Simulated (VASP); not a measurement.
# PdSeO in VASP: settings compared

The runs below take PdSeO through relaxation of cell and atoms, single point, with PBEsol, HSE06.

Everything below comes from runs of VASP 6.6.1. Logs are shortened: lines on timing, memory, paths and dates and some standing lists are left out, and cuts for length are marked.

## Step 1: The cell of the first run

The cell holds a slab with vacuum, 3 atoms: a = 3.423 Å, b = 3.423 Å, c = 29.353 Å, α = 90.00°, β = 90.00°, γ = 120.00°.

## Step 2: Relaxation of cell and atoms, PBEsol

File INCAR:

```
SYSTEM = PdSeO
  PREC = Accurate
  ENCUT = 600
  EDIFF = 1E-7
  ISMEAR = -1
  SIGMA = 0.02
  LREAL = .False.
  LASPH = .True.
  NELM = 80
  ALGO = Normal
  ISIF = 3
  LWAVE = .False.
  LCHARG = .False.
  LDIPOL = .True.
  IDIPOL = 3
  DIPOL = 0.5 0.5 0.307
  GGA = PS
  IBRION = 2
  NSW = 80
  EDIFFG = -0.005
```

File KPOINTS:

```
regular mesh
0
Gamma
  12 12 1
  0 0 0
```

File POSCAR:

```
PdSeO
1.0
    3.4227213748      0.0000000000      0.0000000000
   -1.7113606874      2.9641636606      0.0000000000
    0.0000000000      0.0000000000     29.3526821848
Pd O Se
1 1 1
Direct
    0.0000000000      0.0000000000      0.3115159034
    0.3333333333      0.6666666667      0.3433865253
    0.6666666667      0.3333333333      0.2649453668
```

Potentials or basis: VASP PAW PBE potentials, release 64 (Pd, O, Se).

The run is started by

```bash
> cat potpaw_PBE.64/Pd/POTCAR potpaw_PBE.64/O/POTCAR potpaw_PBE.64/Se/POTCAR > POTCAR
> mpirun -np 1 vasp_std > vasp.out
```

OUTCAR:

```text
SYSTEM = PdSeO
   PREC = Accurate
   ENCUT = 600
   EDIFF = 1E-7
   ISMEAR = -1
   LREAL = .False.
   LASPH = .True.
   NELM = 80
   ISIF = 3
   GGA = PS
   IBRION = 2
   NSW = 80
   EDIFFG = -0.005

 ion  position               nearest neighbor table
   1  0.000  0.000  0.312-   2 2.19   2 2.19   2 2.19   3 2.40   3 2.40   3 2.40
   2  0.333  0.667  0.343-   1 2.19   1 2.19   1 2.19
   3  0.667  0.333  0.265-   1 2.40   1 2.40   1 2.40

  LATTYP: Found a hexagonal cell.
 ALAT       =     3.4227213748
 C/A-ratio  =     8.5758316178

  Lattice vectors:

 A1 = (   3.4227213748,   0.0000000000,   0.0000000000)
 A2 = (  -1.7113606874,   2.9641636606,   0.0000000000)
 A3 = (   0.0000000000,   0.0000000000,  29.3526821848)

Analysis of symmetry for initial positions (statically):
=====================================================================
 Subroutine PRICEL returns:
 Original cell was already a primitive cell.

 Routine SETGRP: Setting up the symmetry group for a
 hexagonal supercell.

 Subroutine GETGRP returns: Found  6 space group operations
 (whereof  6 operations were pure point group operations)
 out of a pool of 24 trial point group operations.

The static configuration has the point symmetry C_3v.

Analysis of symmetry for dynamics (positions and initial velocities):
=====================================================================
 Subroutine PRICEL returns:
 Original cell was already a primitive cell.

 Routine SETGRP: Setting up the symmetry group for a
 hexagonal supercell.

 Subroutine GETGRP returns: Found  6 space group operations
 (whereof  6 operations were pure point group operations)
 out of a pool of 24 trial point group operations.

The dynamic configuration has the point symmetry C_3v.

 Subroutine INISYM returns: Found  6 space group operations
 (whereof  6 operations are pure point group operations),
 and found     1 'primitive' translations

----------------------------------------------------------------------------------------

                                     Primitive cell

  volume of cell :     297.7978

  direct lattice vectors                    reciprocal lattice vectors
     3.422721375  0.000000000  0.000000000     0.292165178  0.168681644  0.000000000
    -1.711360687  2.964163661  0.000000000     0.000000000  0.337363288  0.000000000
     0.000000000  0.000000000 29.352682185     0.000000000  0.000000000  0.034068437

  length of vectors
     3.422721375  3.422721375 29.352682185     0.337363288  0.337363288  0.034068437

  position of ions in fractional coordinates (direct lattice)
     0.000000000  0.000000000  0.311515903
     0.333333333  0.666666667  0.343386525
     0.666666667  0.333333333  0.264945367

  ion indices of the primitive-cell ions
   primitive index   ion index
                 1           1
                 2           2
                 3           3

----------------------------------------------------------------------------------------

 KPOINTS: regular mesh

Automatic generation of k-mesh.
 Grid dimensions read from file:
 generate k-points for:   12   12    1

 Generating k-lattice:

  Cartesian coordinates                     Fractional coordinates (reciprocal lattice)
     0.024347098  0.014056804  0.000000000     0.083333333  0.000000000  0.000000000
     0.000000000  0.028113607  0.000000000     0.000000000  0.083333333  0.000000000
     0.000000000  0.000000000  0.034068437     0.000000000  0.000000000  1.000000000

  Length of vectors
     0.028113607  0.028113607  0.034068437

  Shift w.r.t. Gamma in fractional coordinates (k-lattice)
     0.000000000  0.000000000  0.000000000

 Subroutine IBZKPT returns following result:
 ===========================================

 Found     19 irreducible k-points:

 Following reciprocal coordinates:
            Coordinates               Weight
  0.000000  0.000000  0.000000      1.000000
  0.083333 -0.000000  0.000000      6.000000
  0.166667  0.000000  0.000000      6.000000
  0.250000 -0.000000  0.000000      6.000000
  0.333333  0.000000  0.000000      6.000000
  0.416667 -0.000000  0.000000      6.000000
[... 11 lines left out ...]
  0.333333  0.250000  0.000000     12.000000
  0.333333  0.333333  0.000000      2.000000
   k-points           NKPTS =     19   k-points in BZ     NKDIM =     19   number of bands    NBANDS=     15
   number of dos      NEDOS =    301   number of ions     NIONS =      3
   total plane-waves  NPLWV = 188160
   dimension x,y,z NGX =    28 NGY =   28 NGZ =  240
   dimension x,y,z NGXF=    56 NGYF=   56 NGZF=  480
   ions per type =               1   1   1
   NGX,Y,Z   is equivalent  to a cutoff of  13.60, 13.60, 13.59 a.u.
   NGXF,Y,Z  is equivalent  to a cutoff of  27.20, 27.20, 27.19 a.u.
 SYSTEM =  PdSeO
   PREC   = accura    normal or accurate (medium, high low for compatibility)
   ISTART =      0    job   : 0-new  1-cont  2-samecut
   ICHARG =      2    charge: 1-file 2-atom 10-const
   ISPIN  =      1    spin polarized calculation?
   LNONCOLLINEAR =      F non collinear calculations
   LSORBIT =      F    spin-orbit coupling
   LASPH  =      T    aspherical Exc in radial PAW
   ENCUT  =  600.0 eV  44.10 Ry    6.64 a.u.   6.84  6.84 58.62*2*pi/ulx,y,z
   NELM   =     80;   NELMIN=  2; NELMDL= -5     # of ELM steps
   EDIFF  = 0.1E-06   stopping-criterion for ELM
   LREAL  =      F    real-space projection
   EDIFFG = -.5E-02   stopping-criterion for IOM
   NSW    =     80    number of steps for IOM
   IBRION =      2    ionic relax: 0-MD 1-quasi-New 2-CG
   NFREE  =      1    steps in history (QN), initial steepest desc. (CG)
   ISIF   =      3    stress and relaxation
   ISYM   =      2    0-nonsym 1-usesym 2-fastsym
   POTIM  = 0.5000    time-step for ionic-motion
   TEBEG  =    0.0;   TEEND  =   0.0 temperature during run
   PSTRESS=    0.0 pullay stress
   NELECT =      22.0000    total number of electrons
   NUPDOWN=      -1.0000    fix difference up-down
   EMIN   =  10.00;   EMAX   =-10.00  energy-range for DOS
   EFERMI =   0.00;   METHOD = LEGACY
   ISMEAR =    -1;   SIGMA  =   0.02  broadening in eV -4-tet -1-fermi 0-gaus
   EFERMI_NEDOS =   21; number of points for ismear=-14 and -15
   IALGO  =     38    algorithm
   IMIX   =      4    mixing-type and parameters
     AMIX     =   0.40;   BMIX     =  1.00
     AMIX_MAG =   1.60;   BMIX_MAG =  1.00
  volume/ion in A,a.u.               =      99.27       669.88
  Fermi-wavevector in a.u.,A,eV,Ry     =   0.686924  1.298098  6.420103  0.471864
  Thomas-Fermi vector in A             =   1.767291
   LORBIT       =      0    0 simple, 1 ext, 2 COOP (PROOUT), +10 PAW based schemes
   GGA     = PS    functional components
   LHFCALC =     F    Hartree Fock is set to
   AEXX    =    0.0000 exact exchange contribution
   IVDW    =     0    specifies the selected vdW correction
   LEPSILON=     F    determine dielectric tensor
   LRPA    =     F    only Hartree local field effects (RPA)
 conjugate gradient relaxation of ions
 non-spin polarized calculation
  energy-cutoff  :      600.00
  volume of cell :      297.80
 maximum number of plane-waves:      9982
 NGX is ok and might be reduce to    28
   NGX = 13   NGY = 13   NGZ =117

--------------------------------------- Ionic step        1  -------------------------------------------

 number of electron      22.0000001 magnetization

 Free energy of the ion-electron system (eV)
  ---------------------------------------------------
  ext. energy  EPLUGINS =         0.00000000
  ---------------------------------------------------
  free energy    TOTEN  =       -15.38014310 eV

  energy without entropy =      -15.38014120  energy(sigma->0) =      -15.38014215

------------------------ aborting loop because EDIFF is reached ----------------------------------------

  FORCE on cell =-STRESS in cart. coord.  units (eV):
  Direction    XX          YY          ZZ          XY          YZ          ZX
  --------------------------------------------------------------------------------------
  -------------------------------------------------------------------------------------
  Total       -1.7824976     -1.7824976     -1.0502264      0.0000000      0.0000000      0.0000000
  in kB       -9.5899870     -9.5899870     -5.6503063      0.0000000      0.0000000      0.0000000
  external PRESSURE =      -8.2767601 kB  Pullay stress =       0.0000000 kB
[... 92 lines left out ...]
  FREE ENERGIE OF THE ION-ELECTRON SYSTEM (eV)
  ---------------------------------------------------
  free  energy   TOTEN  =       -15.4111462405 eV

  energy  without entropy=      -15.4111449458  energy(sigma->0) =      -15.41114559

 dipolmoment           0.000000      0.000000      0.148038 electrons x Angstroem

 dipolmoment          -0.000000      0.000000      0.148027 electrons x Angstroem

[... ionic steps 4 to 43 ...]

--------------------------------------- Ionic step       44  -------------------------------------------

 number of electron      22.0000001 magnetization

------------------------ aborting loop because EDIFF is reached ----------------------------------------
[... 69 lines left out ...]
--------------------------------------- Ionic step       46  -------------------------------------------

 number of electron      22.0000001 magnetization

 dipolmoment          -0.000000     -0.000000      0.148089 electrons x Angstroem

 Free energy of the ion-electron system (eV)
  ---------------------------------------------------
  ext. energy  EPLUGINS =         0.00000000
  ---------------------------------------------------
  free energy    TOTEN  =       -15.42024854 eV

  energy without entropy =      -15.42024416  energy(sigma->0) =      -15.42024635

 E-fermi :  -3.8799     XC(G=0):  -2.7283

 val. band max:       -4.0821794437   @ k =   0.1667   0.0833   0.0000
 cond. band min:      -3.7228280555   @ k =   0.3333   0.3333   0.0000
 fundamental gap:      0.3593513882
 Fermi energy:        -3.8798748983

 k-point     1 :       0.0000    0.0000    0.0000
  band No.  band energies     occupation
      1     -21.0572      2.00000
      2     -18.0873      2.00000
      3      -9.5662      2.00000
      4      -9.5662      2.00000
      5      -9.3864      2.00000
      6      -7.0800      2.00000
      7      -7.0800      2.00000
      8      -5.9677      2.00000
      9      -4.4877      2.00000
     10      -4.4877      2.00000
     11      -4.4466      2.00000
     12      -1.3278      0.00000
     13      -1.3278      0.00000
     14       0.3376      0.00000
[... 313 lines left out ...]
      4      -8.9653      2.00000
      5      -8.6122      2.00000
      6      -8.0391      2.00000
      7      -7.3897      2.00000
      8      -7.1548      2.00000
      9      -5.7154      2.00000
     10      -5.5691      2.00000
     11      -4.7106      2.00000
     12      -3.7228      0.00078
     13      -1.7989      0.00000
     14       3.3834      0.00000
     15       4.0598      0.00000

------------------------ aborting loop because EDIFF is reached ----------------------------------------

 vacuum level on the upper side and lower side of the slab       (xc-potential included)         1.337        -1.354

  FORCE on cell =-STRESS in cart. coord.  units (eV):
  Direction    XX          YY          ZZ          XY          YZ          ZX
  --------------------------------------------------------------------------------------
  -------------------------------------------------------------------------------------
  Total        0.0106786      0.0106786     -0.0035055      0.0000000      0.0000000      0.0000000
  in kB        0.0755016      0.0755016     -0.0247851      0.0000000      0.0000000      0.0000000
  external PRESSURE =       0.0420727 kB  Pullay stress =       0.0000000 kB
[... 18 lines left out ...]
  FREE ENERGIE OF THE ION-ELECTRON SYSTEM (eV)
  ---------------------------------------------------
  free  energy   TOTEN  =       -15.4202485398 eV

  energy  without entropy=      -15.4202441639  energy(sigma->0) =      -15.42024635

 reached required accuracy - stopping structural energy minimisation

 vacuum level on the upper side and lower side of the slab         3.698         0.961
```

Run time: 57 min. Hardware: 1 thread of AMD EPYC 9R45 (Zen 5), shared host; peak memory 0.55 GiB.

What came out:

```
Free energy                           : -15.4202 eV
Relaxed cell                          : a = 3.362 Å, b = 3.362 Å, c = 23.145 Å, α = 90.00°, β = 90.00°, γ = 120.00°
Space group after relaxing (to 0.1 Å) : P3m1 (No. 156)
Energy gained by relaxing             : 13.4 meV/atom
Ionic steps                           : 46
Largest force after relaxing          : 0.003 eV/Å
Band gap on the k mesh                : 0.36 eV (least direct gap 0.99 eV)
```

Forces on the atoms (eV/Å):
```
Pd   0.000  0.000 -0.003
O    0.000  0.000  0.002
Se   0.000  0.000  0.001
```

The path:
```tsv
step	energy change (eV)	largest force (eV/Å)	pressure (GPa)	volume (Å³)
1	0.0000	0.4946	-0.83	297.80
3	-0.0310	0.1544	-0.02	288.35
5	-0.0319	0.0641	0.00	287.53
7	-0.0322	0.0412	-0.01	287.45
9	-0.0324	0.0400	0.04	286.12
11	-0.0325	0.0112	0.00	286.69
13	-0.0325	0.0274	0.00	286.16
15	-0.0325	0.0297	0.00	286.02
17	-0.0326	0.0403	0.00	285.38
19	-0.0329	0.0814	-0.02	282.82
21	-0.0332	0.1329	-0.03	279.32
23	-0.0334	0.1244	-0.03	278.41
25	-0.0341	0.0905	-0.01	274.77
27	-0.0359	0.0877	0.12	260.27
29	-0.0349	0.1929	0.25	255.14
31	-0.0353	0.1929	0.25	253.28
33	-0.0362	0.2066	0.25	244.91
35	-0.0372	0.2329	0.24	232.73
37	-0.0387	0.1255	-0.26	223.43
39	-0.0398	0.0930	-0.04	227.40
41	-0.0401	0.0199	-0.02	226.88
43	-0.0401	0.0085	-0.01	226.68
45	-0.0401	0.0032	0.01	226.58
46	-0.0401	0.0034	0.00	226.60
```

Final structure:
```yaml
crystal:
  lattice:
    - [3.36232, 0.00000, 0.00000]
    - [-1.68116, 2.91186, 0.00000]
    - [0.00000, 0.00000, 23.14507]
  atoms:
    - { symbol: Pd, position: [0.00000, 0.00000, 0.31296] }
    - { symbol: O, position: [0.33333, 0.66667, 0.35311] }
    - { symbol: Se, position: [0.66667, 0.33333, 0.25377] }
```

Caveat: the volume moved by over 15 % at a fixed basis, so the end points are rough; the relaxation moved the vacuum too, so the length across it says nothing of the material; the PAW data sets were made with another functional, which shifts forces and pressure a little.

## Step 3: Single point, HSE06

This run uses another cell than the first one.

File POSCAR:

```
PdSeO
1.0
    3.3562791873      0.0000000000      0.0000000000
   -1.6781395936      2.9066230384      0.0000000000
    0.0000000000      0.0000000000     29.3526821848
Pd O Se
1 1 1
Direct
    0.0000000000      0.0000000000      0.3118707902
    0.3333333333      0.6666666667      0.3427601765
    0.6666666667      0.3333333333      0.2652168288
```

File INCAR.step1:

```
PREC     = Accurate       # precision mode
ENCUT    = 520            # plane-wave cutoff, eV
EDIFF    = 1E-5           # SCF threshold, eV
ISMEAR   = -1             # smearing method
SIGMA    = 0.02           # smearing width, eV
LREAL    = False          # projectors in reciprocal space
LASPH    = True           # aspherical terms in the spheres
NELM     = 60             # most SCF steps
ALGO     = Normal         # electronic algorithm
ISIF     = 2              # what is computed and relaxed
LWAVE    = True           # write WAVECAR
LCHARG   = False          # write CHGCAR
LDIPOL   = True         
IDIPOL   = 3            
DIPOL    = 0.5 0.5 0.307
GGA      = PE             # functional
NBANDS   = 18             # bands
```

File INCAR.step2:

```
PREC     = Accurate       # precision mode
ENCUT    = 520            # plane-wave cutoff, eV
EDIFF    = 1E-6           # SCF threshold, eV
ISMEAR   = -1             # smearing method
SIGMA    = 0.02           # smearing width, eV
LREAL    = False          # projectors in reciprocal space
LASPH    = True           # aspherical terms in the spheres
NELM     = 60             # most SCF steps
ALGO     = Normal         # electronic algorithm
ISIF     = 2              # what is computed and relaxed
LWAVE    = False          # write WAVECAR
LCHARG   = False          # write CHGCAR
LDIPOL   = True         
IDIPOL   = 3            
DIPOL    = 0.5 0.5 0.307
GGA      = PE             # functional
LHFCALC  = True           # exact exchange
HFSCREEN = 0.2079         # screening, 1/A
PRECFOCK = Normal       
ISTART   = 1            
NBANDS   = 18             # bands
```

File KPOINTS:

```
Automatic mesh
0
Gamma
  6 6 1
```

Potentials or basis: VASP PAW PBE potentials, release 64 (Pd, O, Se).

The run is started by

```bash
> cat potpaw_PBE.64/Pd/POTCAR potpaw_PBE.64/O/POTCAR potpaw_PBE.64/Se/POTCAR > POTCAR
> cp INCAR.step1 INCAR
> mpirun -np 1 vasp_std > vasp.out
> cp INCAR.step2 INCAR
> mpirun -np 1 vasp_std > vasp.out
```

Wall time 72 min (1 thread of Intel Xeon 8259CL, shared host); peak memory 0.61 GiB.

The run converged. Its results:

| Quantity | Value |
| --- | --- |
| Free energy | -17.5538 eV |
| Largest force | 0.017 eV/Å |
| Band gap on the k mesh | 1.21 eV (least direct gap 2.17 eV) |

Forces in eV/Å, atoms in the order of the input:
```
Pd   0.000  0.000 -0.004
O    0.000  0.000  0.017
Se   0.000  0.000 -0.012
```

Levels at points of the mesh, in eV from the valence-band top:
```csv
k point,band 9,band 10,band 11,band 12,band 13,band 14
"(0.00, 0.00, 0.00)",-0.45,-0.14,-0.14,3.85,3.85,5.17
"(0.50, 0.00, 0.00)",-2.42,-1.83,-0.96,2.73,3.36,7.33
```

Caveat: the PAW data sets were made with another functional, which shifts forces and pressure a little.

Refining the calculation:

There is a fault in the input of one of the VASP runs behind these results (PdSeO, PBEsol, 12×12×1 mesh). ISIF = 3 relaxes the whole cell, including the vector across the vacuum. That length has no physical value to relax to, so the relaxed volume means nothing, and if the vacuum shrinks the periodic images begin to interact. Only the in-plane vectors should relax.

So the calculation was run again with this line in the INCAR, and nothing else changed:

```
LATTICE_CONSTRAINTS = .TRUE. .TRUE. .FALSE.
```

|  | first run | second run |
| --- | --- | --- |
| length of the vector across the vacuum (Å) | 23.145 | 29.353 |
| relaxed length of the first cell vector (Å) | 3.362 | 3.363 |
| relaxed length of the second cell vector (Å) | 3.362 | 3.363 |
| gap on the k mesh (eV) | 0.36 | 0.36 |

The first run's third vector and volume are artefacts of the relaxation. The in-plane vectors agree to 0.002 Å, so those stand.

Both runs used VASP 6.6.1, the later one in a build with local bug fixes that don't change this comparison. The second took 12 min on one core of an Intel Xeon 6975P-C, on a shared host.
